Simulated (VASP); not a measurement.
A run of VASP 6.6.1 is set up as follows.

INCAR

```
SYSTEM = Sb
  PREC = Accurate
  ENCUT = 520
  EDIFF = 1E-6
  ISMEAR = 0
  SIGMA = 0.05
  LREAL = .False.
  LASPH = .True.
  NELM = 60
  ALGO = Fast
  ISIF = 2
  LWAVE = .False.
  LCHARG = .False.
  LDIPOL = .True.
  IDIPOL = 3
  DIPOL = 0.5 0.5 0.500
  GGA = RP
  IBRION = 2
  NSW = 60
  EDIFFG = -0.01
```

Contents of KPOINTS:

```
regular mesh
0
Gamma
  9 9 1
  0 0 0
```

POSCAR

```
Sb
1.0
    3.3690001795      0.0000000000      0.0000000000
   -1.6845000897      2.9176397408      0.0000000000
    0.0000000000      0.0000000000     30.9900000000
Sb
7
Selective dynamics
Direct
    0.6666666667      0.3333333334      0.2420135528  F F F
    0.3333333333      0.6666666666      0.3280090352  F F F
    0.6666666667      0.3333333334      0.4140045176  F F F
    0.3333333333      0.6666666666      0.5000000000  T T T
    0.6666666667      0.3333333334      0.5859954824  T T T
    0.3333333333      0.6666666666      0.6719909648  T T T
    0.6666666667      0.3333333334      0.7579864472  T T T
```

Potentials or basis: VASP PAW PBE potentials, release 64 (Sb).

Command:

```console
$ cat potpaw_PBE.64/Sb/POTCAR > POTCAR
$ mpirun -np 1 vasp_std > vasp.out
```

Question: Estimate the energy gained by relaxing.

Answer: 13.2 meV/atom.

Step by step:
```
step  energy change (eV)  largest force (eV/Å)  pressure (GPa)
   1              0.0000                0.5355            1.61
   2             -0.0168                0.5328            1.64
   3             -0.0520                0.5228            1.81
   4             -0.0205                0.7796            2.46
   5             -0.0605                0.5016            1.94
   6             -0.0622                0.4850            2.04
   7             -0.0623                0.4880            2.02
   8             -0.0644                0.4838            2.00
   9             -0.0678                0.4708            1.97
  10             -0.0647                0.4431            1.92
  11             -0.0682                0.4630            1.95
  12             -0.0700                0.4599            1.94
  13             -0.0746                0.4492            1.92
  14             -0.0812                0.4271            1.87
  15             -0.0845                0.3850            1.80
  16             -0.0864                0.3837            1.75
  17             -0.0892                0.3842            1.61
  18             -0.0891                0.3835            1.34
  19             -0.0899                0.3845            1.46
  20             -0.0899                0.3844            1.49
  21             -0.0902                0.3842            1.49
  22             -0.0909                0.3826            1.49
  23             -0.0916                0.3793            1.49
  24             -0.0920                0.3769            1.51
  25             -0.0922                0.3752            1.52
```

Caveat: the PAW data sets were made with another functional, which shifts forces and pressure a little. The run has no spin-orbit coupling, so splittings on Sb are missing.

Run time: the RPBE relaxation behind this (7 atoms in its input) took 54 min on one MPI rank of Intel Xeon Platinum 8259CL (Skylake/Cascade Lake). The host was shared with other jobs, which can slow a run.

Follow-up:

The output of the VASP run above holds a warning:

```
Your highest band is occupied at some k-points! Unless you are
performing a calculation for an insulator or semiconductor, without
unoccupied bands, you have included TOO FEW BANDS!! Please increase
the parameter NBANDS in file INCAR to ensure that the highest band
is unoccupied at all k-points. It is always recommended to include
a few unoccupied bands to accelerate the convergence of
molecular-dynamics runs (even for insulators or semiconductors),
since the presence of unoccupied bands improves wavefunction
prediction and helps to suppress 'band-crossings'.
```

With 21 bands the highest one wasn't always empty. A run without an empty band can't tell whether further states should be occupied, and if they should, its results are off.

The run was repeated with this line in the INCAR, and nothing else changed:

```
NBANDS = 30
```

The warning no longer appears.

|  | first run | second run |
| --- | --- | --- |
| energy per atom, σ → 0 (eV) | -3.4369 | -3.4499 |
| pressure (GPa) | 1.52 | 1.06 |

With the change the energy per atom falls by 0.0130 eV and the pressure falls by 0.46 GPa. As far as this setting goes, the second run's values are the better ones. The other settings and the input cell are as before, and weren't tested.

Both runs used VASP 6.6.1, the later one in a build with local bug fixes that don't change this comparison. The second took 25 min on one core of an Intel Xeon 6975P-C, on a shared host.
